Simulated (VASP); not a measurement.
Wanted: the native input for a VASP 6.6.1 run.

- Task: single point
- Functional: LDA
- Potentials or basis: VASP PAW LDA potentials, release 64 (Mg_sv, Sb_d_GW)
- Cutoff: 600 eV
- k mesh: 6 × 6 × 3
- Occupations: fermi-dirac, width 0.05 eV
- Spin: no spin polarisation
- Dipole correction: no
- Further INCAR settings: ALGO = Normal; EDIFF = 1e-06; NBANDS = 40

The structure of Mg2Sb3 lies in POSCAR:

```
Mg2Sb3
1.0
    4.6953600000      0.0000000000      0.0000000000
   -2.3476800000      4.0663000000      0.0000000000
    0.0000000000      0.0000000000      7.4903300000
Mg Sb
2 3
Direct
    0.3333333333      0.6666666667      0.1648300000
    0.6666666667      0.3333333333      0.8351700000
    0.3333333333      0.6666666667      0.5802700000
    0.6666666667      0.3333333333      0.4197300000
    0.0000000000      0.0000000000      0.0000000000
```

These files were run (other wordings do the same):

INCAR

```
PREC = Accurate
ENCUT = 600
EDIFF = 1E-6
ISMEAR = -1
SIGMA = 0.05
LREAL = False
LASPH = True
NELM = 120
ALGO = Normal
ISIF = 2
LWAVE = False
LCHARG = False
NBANDS = 40
GGA_COMPAT = False
```

KPOINTS

```
regular mesh
0
Gamma
  6 6 3
```

Potentials or basis: VASP PAW LDA potentials, release 64 (Mg_sv, Sb_d_GW).

Launch:

```console
$ cat potpaw_LDA.64/Mg_sv/POTCAR potpaw_LDA.64/Sb_d_GW/POTCAR > POTCAR
$ mpirun -np 1 vasp_std > vasp.out
```

It gave:

| Property | Result |
| --- | --- |
| Pressure | -2.9 GPa |
| Largest force | 0.132 eV/Å |
| Band gap on the k mesh | zero (an odd number of electrons rules out a gap without spin polarisation) |

Caveat: the cutoff is under 1.25 times the usual one of these potentials, so pressure, stress and relaxed cells hold a basis-set (Pulay) error; spin-orbit coupling is left out, which moves the levels of the heavy elements.

Run time: 69 s on 1 thread of Intel(R) Xeon(R) 6975P-C (Granite Rapids), on a shared host, peak memory 0.3 GiB.

Refining the calculation:

There is a fault in the input of the VASP run above. ENCUT = 600 eV leaves little margin over the default cutoff (ENMAX) of the Mg_sv potential. An incomplete basis shows most in the stress, where it acts as a false pressure (Pulay stress), and so also in a relaxed cell. The usual choice for stresses is about 1.3 times the largest ENMAX.

So the calculation was run again with this line in the INCAR, all else as before:

```
ENCUT = 650
```

|  | first run | second run |
| --- | --- | --- |
| pressure (GPa) | -2.91 | -2.94 |
| largest force on an atom (eV/Å) | 0.132 | 0.131 |

Here the values hardly move, which could only be known by checking.

Both runs used VASP 6.6.1, the later one in a build with local bug fixes that don't change this comparison. The second took 100 s on one core of an Intel Xeon 6975P-C, on a shared host.
